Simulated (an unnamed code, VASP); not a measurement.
# CaAlSiH: VASP beside the unnamed code, part 2 of 2

One calculation is typed for both programs; each brings its own data sets. How far apart do they land? The cell is taken from a series of runs on this material, whose earlier steps may have relaxed, scaled, displaced or heated it; both programs get it as it stands.

VASP 6.6.1 and the unnamed code.

So far: Set-up; VASP: dielectric response, PBEsol.

### 3. The unnamed code: dielectric response, PBEsol

Level of this step: the unnamed code beside VASP: Kohn-Sham DFT, plane waves, PBEsol (unnamed code).

The unnamed code runs on its default PAW (the set named soft_2) files.

The same cell, functional and mesh now go to the unnamed code, which takes its cutoff from its data sets.

input.yaml reads:

```yaml
crystal:
  lattice:
    - [4.1432802295, 0.0, 0.0]
    - [-2.0716401148, 3.5881859337, 0.0]
    - [0.0, 0.0, 4.698226]
  atoms:
    - { symbol: Ca, position: [0.0, 0.0, 0.999921] }
    - { symbol: Al, position: [0.6666666667, 0.3333333333, 0.457112] }
    - { symbol: Si, position: [0.3333333333, 0.6666666667, 0.565892] }
    - { symbol: H, position: [0.6666666667, 0.3333333333, 0.083775] }
kpoints:
  mp_grid: { grid: [6, 6, 6] }
hamiltonian:
  xc: pbesol
scf:
  occupations: { method: fixed }
dielectric: {}
```

The run is started by

```bash
$ dft run input.yaml --threads 4 --pin off --max-ram 7372MiB --backend cpu --events-out ev --progress --plain --runs-dir out
```

Numbers of over 12 decimals in the logs are rounded to 6 here.

Output:

```text
Engine: dft, aarch64-unknown-linux-gnu
Pseudopotentials: kind: paw
Pseudopotential: Ca, paw, valence charge 10, recommended cutoff 420 eV (normal), Ca.paw
Pseudopotential: Al, paw, valence charge 3, recommended cutoff 420 eV (normal), Al.paw
Pseudopotential: Si, paw, valence charge 4, recommended cutoff 420 eV (normal), Si.paw
Pseudopotential: H, paw, valence charge 1, recommended cutoff 420 eV (normal), H.paw
Functional definition: PBEsol
  exchange = pbesol_x
  correlation = pbesol_c
Crystal: 4 atoms, lattice volume = 69.848 Å³
Basis set: ecut = 420 eV, 1347 PW (Γ), exchange–correlation on 60×60×64 points (8 copies of the dense FFT grid, shifted against one another)
Bands: 13, of which v1, the nominal top of the filled ones, is band 9 counted from 1 (8 counted from 0)
Symmetry: 6 space group operations
k-points: 68 of 216 (irreducible under 2 space group operations, time reversal used)
Non-local potential: Ca, projectors of the file, l = 0: 3, l = 1: 2, l = 2: 2
Non-local potential: Al, projectors of the file, l = 0: 2, l = 1: 2, l = 2: 1
Non-local potential: Si, projectors of the file, l = 0: 2, l = 1: 2, l = 2: 2
Non-local potential: H, projectors of the file, l = 0: 2, l = 1: 1
PAW form: soft (Blöchl's): semilocal exchange-correlation on the pseudo side does not see the compensation charge
PAW frozen core: Ca, regenerated for the run's functional, and the local potential with it (the file was generated under x = pbe(κ = 0.804, μ = 0.219515), c = pbe(β = 0.066725))
PAW frozen core: Al, regenerated for the run's functional, and the local potential with it (the file was generated under x = pbe(κ = 0.804, μ = 0.219515), c = pbe(β = 0.066725))
PAW frozen core: Si, regenerated for the run's functional, and the local potential with it (the file was generated under x = pbe(κ = 0.804, μ = 0.219515), c = pbe(β = 0.066725))
PAW one-centre angular grid: Ca, 110 points (default); XC on 64 Gauss nodes
PAW one-centre angular grid: Al, 110 points (default); XC on 64 Gauss nodes
PAW one-centre angular grid: Si, 110 points (default); XC on 64 Gauss nodes
PAW one-centre angular grid: H, 110 points (default); XC on 64 Gauss nodes
Initial density: superposition of atomic densities (neutral atoms: chi_scale 0, normalization atom), corrected by the library's trained network
Initial wavefunctions: pseudopotential atomic-orbital guess
Functional: x = pbesol(κ = 0.804, μ = 0.123457), c = pbesol(β = 0.046)
SCF iter   1: F=—  HF=-2957.066933 eV  |F-HF|=—  |Δ(HF+E_count)|=         —  Δρ=5.04e-3  dr2=2.05e-2  ethr=1.77e-3  ⟨swp⟩=4.3  Hψ=4815  notcnv=0  defer=74
preconditioner: auto → none  [insulator: Δε(μ)=0.244 eV  Ē_g=6.712 eV  n_scr=8 (ndim 8)  ℏωp=14.1 eV  f_vac=0.000  ε∞_Penn≈5.4]
SCF iter   2: F=—  HF=-2957.060777 eV  |F-HF|=—  |Δ(HF+E_count)|=   6.16e-3  Δρ=1.77e-3  dr2=2.02e-3  ethr=1.14e-4  ⟨swp⟩=2.7  Hψ=1840  notcnv=0  defer=133
SCF iter   3: F=—  HF=-2957.060399 eV  |F-HF|=—  |Δ(HF+E_count)|=   3.78e-4  Δρ=3.80e-4  dr2=1.59e-4  ethr=1.12e-5  ⟨swp⟩=2.0  Hψ=1288  notcnv=0  defer=133
SCF iter   4: F=—  HF=-2957.060368 eV  |F-HF|=—  |Δ(HF+E_count)|=   3.05e-5  Δρ=1.46e-4  dr2=1.45e-5  ethr=8.84e-7  ⟨swp⟩=2.0  Hψ=1207  notcnv=0  defer=73
SCF iter   5: F=—  HF=-2957.060369 eV  |F-HF|=—  |Δ(HF+E_count)|=   3.73e-7  Δρ=3.52e-5  dr2=9.12e-7  ethr=8.05e-8  ⟨swp⟩=2.3  Hψ=1391  notcnv=0  defer=10
SCF iter   6: F=—  HF=-2957.060368 eV  |F-HF|=—  |Δ(HF+E_count)|=   4.07e-7  Δρ=7.87e-6  dr2=4.21e-8  ethr=5.07e-9  ⟨swp⟩=2.6  Hψ=1402  notcnv=0  defer=8
SCF iter   7: F=—  HF=-2957.060368 eV  |F-HF|=—  |Δ(HF+E_count)|=   1.09e-8  Δρ=3.61e-6  dr2=2.37e-8  ethr=2.34e-10  ⟨swp⟩=2.0  Hψ=1427  notcnv=0  defer=9
SCF iter   8: F=—  HF=-2957.060368 eV  |F-HF|=—  |Δ(HF+E_count)|=   8.16e-9  Δρ=9.16e-7  dr2=6.85e-10  ethr=1.32e-10  ⟨swp⟩=2.2  Hψ=1190  notcnv=0  defer=9
SCF iter   9: F=-2957.060368 eV  HF=-2957.060368 eV  |F-HF|=4.55e-13  |Δ(HF+E_count)|=  6.59e-11  Δρ=1.19e-7  dr2=6.44e-12  ethr=1.00e-12  ⟨swp⟩=5.2  Hψ=4196  notcnv=0
SCF 1 converged in 9 iterations: F = -2957.060368 eV  dr2 = 6.44e-12
  greatest PAW one-centre occupation: 0.995 electrons in one spin orbital (limit 2), on the Ca atom at site 0 (counted from 0), in its partial waves of l = 0
NSCF: frozen V_eff on 9 k-points
DFPT response loops at Γ: preconditioner auto → Resta (q_TF=auto, 2.176 Å⁻¹)  ε∞=14.3 (no band partly filled); β = 1.00, the filter's whole step (`scf.mixing.beta` (0.50) is not read by the response loops at its default; to damp them type it under 1.00, their step now; it binds the ground state too); Broyden in place of MSR1
── the response to a field inside a basis, on 10×10×8 k-points: an SCF that follows is theirs, and a resumed run solves both again ──
Bands: 10, of which v1, the nominal top of the filled ones, is band 9 counted from 1 (8 counted from 0)
k-points: 220 of 800 (irreducible under 2 space group operations, time reversal used)
Initial density: handed on by an earlier stage of this run
Initial wavefunctions: pseudopotential atomic-orbital guess (no wavefunctions were taken with the density)
Eigensolver: Dense (220 Hₖ)
SCF iter   1: F=—  HF=-2957.069098 eV  |F-HF|=—  |Δ(HF+E_count)|=         —  Δρ=2.78e-4  dr2=6.04e-5  ethr=1.00e-1
preconditioner: auto → none  [insulator: Δε(μ)=0.381 eV  Ē_g=5.644 eV  n_scr=8 (ndim 8)  ℏωp=14.1 eV  f_vac=0.000  ε∞_Penn≈7.2]
SCF iter   2: F=—  HF=-2957.069086 eV  |F-HF|=—  |Δ(HF+E_count)|=   1.24e-5  Δρ=1.08e-4  dr2=7.27e-6  ethr=3.36e-7
SCF iter   3: F=—  HF=-2957.069085 eV  |F-HF|=—  |Δ(HF+E_count)|=   8.50e-7  Δρ=4.65e-5  dr2=1.25e-6  ethr=4.04e-8
SCF iter   4: F=-2957.069085 eV  HF=-2957.069085 eV  |F-HF|=9.80e-10  |Δ(HF+E_count)|=   9.16e-8  Δρ=5.26e-6  dr2=1.29e-8  ethr=6.95e-9
SCF 1 converged in 4 iterations: F = -2957.069085 eV  dr2 = 1.29e-8
DFPT response loops at Γ: preconditioner auto → Resta (q_TF=auto, 2.176 Å⁻¹)  ε∞=12.6 (no band partly filled); β = 1.00, the filter's whole step (`scf.mixing.beta` (0.50) is not read by the response loops at its default; to damp them type it under 1.00, their step now; it binds the ground state too); Broyden in place of MSR1
SCF converged after 9 iterations
Free energy (F): -2957.060368 eV
Harris-Foulkes:  -2957.060368 eV  (|F-HF|=4.55e-13)
Internal energy: -2957.060368 eV  (E = F + TS)
E sigma→0 (E₀):  -2957.060368 eV
Fermi energy:    6.810248 eV
--- Per-component energies (eV) ---
  E_band       = -134.899837
  E_kinetic    = 353.661340
  E_local      = -829.891973  (includes V_loc(G=0)·N_el)
  E_nonlocal   = 102.490676
  E_hartree    = 284.005212
  E_xc         = -238.541585
  E_vxc        = -257.572114  (∫ρ·V_xc dr)
  E_paw        = -1791.063987  (= ΣΔE_a)
  E_vpaw       = -71.597040  (= ΣTr[D̂ρ^β])
  E_aug_tail   = -0.001162  (compensation charges beyond the density's cutoff)
  E_ewald      = -837.888383
  E_core_change = 0.169494  (= ΣΔE_core)
  E_smearing   = -0.000000  (= −TS)
  E_closure    = -0.000000  (closes the sum)
  Σ components = -2957.060368   (vs F -2957.060368, Δ=0.00e0)
--- Band table (eV; the first three rows and the last of 68) ---
  k-point 0: bands = [... 5 lower, 2.2526, 4.8642, 5.8794, 5.8794, 8.2791, 9.3431, 9.3431, 10.1974]
  k-point 1: bands = [... 5 lower, 1.6469, 5.4451, 5.9752, 5.9752, 8.4824, 8.8259, 8.8259, 10.1095]
  k-point 2: bands = [... 5 lower, 0.7013, 6.2023, 6.2023, 6.3514, 8.3360, 8.3360, 8.9231, 9.3614]
  k-point 67: bands = [... 5 lower, 0.5579, 3.1467, 3.9449, 5.5922, 8.3532, 8.9673, 9.4193, 10.3721]
--- Dielectric response (ions clamped): 3 representative field directions + reference, inside a basis on a mesh of 800 k-points (Σ response iterations 12) ---
  ε∞ (high-frequency dielectric tensor):
       15.360734     0.000000     0.000000
        0.000000    15.360734    -0.000000
        0.000000    -0.000000    13.533889
  Born effective charges Z* (e; rows j = field, columns β = displacement):
    site 0:
         2.22189    0.00000    0.00000
         0.00000    2.22189   -0.00000
         0.00000   -0.00000    2.49591
    site 1:
         2.13659   -0.00000    0.00000
         0.00000    2.13659   -0.00000
         0.00000   -0.00000    1.39581
    site 2:
        -2.94471   -0.00000   -0.00000
        -0.00000   -2.94471    0.00000
        -0.00000    0.00000   -2.22954
    site 3:
        -1.41378    0.00000   -0.00000
         0.00000   -1.41378    0.00000
        -0.00000    0.00000   -1.66218
  Z* charge neutrality: 8.775e-3 e pre-enforcement
  solved inside a basis spanned on kpoints, on 10×10×8 k-points, its susceptibility summed on 12×12×10: ε∞ is read to err by 1.0e-1, Z* by 3.0e-2 e (field_mesh: kpoints solves on kpoints); Z* is corrected for what the basis lacks
```

It took 24 s on 4 threads of Arm Neoverse V1, shared host; peak memory 0.84 GiB.

The column dr2 measures how far the density is from self-consistency, as an energy; F and HF (Harris–Foulkes) agree once it is small.

### 4. Comparison

Known differences besides the potentials themselves: fixed occupations in the unnamed code, narrow Gaussian smearing in VASP; VASP's response is taken on the typed mesh, the unnamed code refines its own for the field response alone; the cutoff is 420 eV in the unnamed code and 400 eV in VASP; the unnamed code makes its cores anew for this functional, VASP keeps those of its PBE data sets. Total energies have different zeros and are not compared.

Compared:

| quantity | unnamed code | VASP | difference |
| --- | --- | --- | --- |
| ε∞ xx | 15.36 | 17.57 | -12.58 % |
| ε∞ yy | 15.36 | 17.57 | -12.58 % |
| ε∞ zz | 13.53 | 13.60 | -0.46 % |

### 5. Outcome

```json
{
  "difference in ε∞ xx (dielectric response, PBEsol)": "-13 %"
}
```

**Reading.** The difference in ε∞ xx is -13 % (dielectric response, PBEsol), beyond the 5 % picked in this series as the mark of a large difference. What causes the difference of the dielectric response, PBEsol pair stays open here. How closely two codes agree says nothing of how well the functional describes the real material.

### A fault in the set-up: too coarse a k mesh for the dielectric tensor

The run discussed here is shown in an earlier part, not in this one.

The dielectric tensor of VASP's dielectric run of CaAlSiH at PBEsol comes from a 6×6×6 mesh. It converges far more slowly with the k mesh than the energy does, because the transitions with the least energy weigh most and often lie in a small part of the zone. VASP doesn't warn of that, so only denser meshes can show it.

The rerun has a denser mesh. Changes to INCAR:

```diff
-KPAR = 2
+KPAR = 8
```

KPOINTS:

```
Automatic mesh
0
Gamma
18 18 18
0 0 0
```

KPAR shares the k points among the ranks. The runs side by side:

| run | k mesh | ε∞ xx | ε∞ zz |
| --- | --- | --- | --- |
| first run | 6×6×6 | 17.571 | 13.597 |
| the same again | 6×6×6 | 17.571 | 13.597 |
| test | 9×9×9 | 15.789 | 13.560 |
| test | 12×12×12 | 15.465 | 13.541 |
| rerun | 18×18×18 | 15.406 | 13.538 |

The last step of the series changes these results by at most 0.060 in ε∞, which is about how well the rerun is converged in this setting. The first run was on 2 MPI ranks of AMD EPYC 9R45 (Zen 5), shared host. The new runs used another build of VASP 6.6.1, on 8 MPI ranks of AMD EPYC (Zen 4) in a virtual machine, shared host.

ε∞ xx goes from 17.571 to 15.406 (-12.3 %). These values supersede the first ones. Other numbers and conclusions above still rest on the first settings, and may be off too.

Beside the unnamed code, whose run is unchanged and keeps its own mesh (differences are the unnamed code less VASP):

| quantity | unnamed code | VASP, first | VASP, rerun | difference, first | difference, rerun |
| --- | --- | --- | --- | --- | --- |
| ε∞ xx | 15.361 | 17.571 | 15.406 | -2.210 | -0.046 |
| ε∞ zz | 13.534 | 13.597 | 13.538 | -0.063 | -0.005 |

The rerun lies closer to the unnamed code in every row, so VASP's set-up was at least part of the first difference there.

[Lines on the potential files, build, host, timing and source positions are cut from VASP's logs without a mark.]

[Logs are printed without paths, hosts, clocks, repeated set-up lines and the standing remarks that a program may print on its own settings, such as how far it seeks lower states.]

[Hosts, paths, dates, database ids (printed as entryN), source tags and the programs' standing remarks are cut or masked in the printed files.]
